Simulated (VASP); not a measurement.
# AlN (P6_3mc) in VASP: notebook, part 3 of 3

VASP 6.6.1.

**6. Summary**

```tsv
level	k mesh	cutoff (eV)	grid for exact exchange (PRECFOCK)	exchange at q = 0	gap on the mesh (eV)
r2SCAN	12 × 12 × 8	450	-	-	4.73
PBE0	8 × 8 × 6	450	Fast	truncated	6.12
PBE	12 × 12 × 8	600	-	-	4.06
```

Alike in all rows: task band structure; potentials or basis VASP PAW PBE potentials, release 64 (Al, N); no spin polarisation; cell as given; smearing gaussian 0.02 eV.

Without relaxation the gap runs from 4.06 eV (PBE) to 6.12 eV (PBE0); the meshes differ, which moves gaps too.

Absolute energies hang on the potentials; compare differences alone.

**7. How close it comes**

Step 2. Measured gap of AlN: 6.0343 eV (an exciton energy, a little under the gap; 0 K; quoted in “Structural and optical properties of self-assembled AlN nanowires grown on SiO2/Si substrates by molecular beam epitaxy”, 2024, arxiv:2402.00216). This calculation gives 4.73 eV (-1.30 eV). 2 values of this kind are on record (6.034 to 6.0343 eV); this one was drawn at random. The value is that of r2SCAN, without temperature or zero-point motion. The cell is a database's relaxed one, not the measured one, which moves gaps too.

Step 3. A measured gap of AlN is 6.0343 eV (an exciton energy, a little under the gap; 0 K; quoted in “Structural and optical properties of self-assembled AlN nanowires grown on SiO2/Si substrates by molecular beam epitaxy”, 2024, arxiv:2402.00216); the calculated 6.12 eV misses it by +0.08 eV. 2 values of this kind are on record (6.034 to 6.0343 eV); this one was drawn at random. The value is that of PBE0, without temperature or zero-point motion. The cell is a database's relaxed one, not the measured one, which moves gaps too.

Step 5. Measured gap of AlN: 6.034 eV (an exciton energy, a little under the gap; 10 K; quoted in “Self-assembly of well-separated AlN nanowires directly on sputtered metallic TiN films”, 2019, arxiv:1910.07391). This calculation gives 4.06 eV (-1.97 eV). 2 values of this kind are on record (6.034 to 6.0343 eV); this one was drawn at random. The value is that of PBE, without temperature or zero-point motion. Semilocal functionals fall short of measured gaps as a rule. The cell is a database's relaxed one, not the measured one, which moves gaps too.
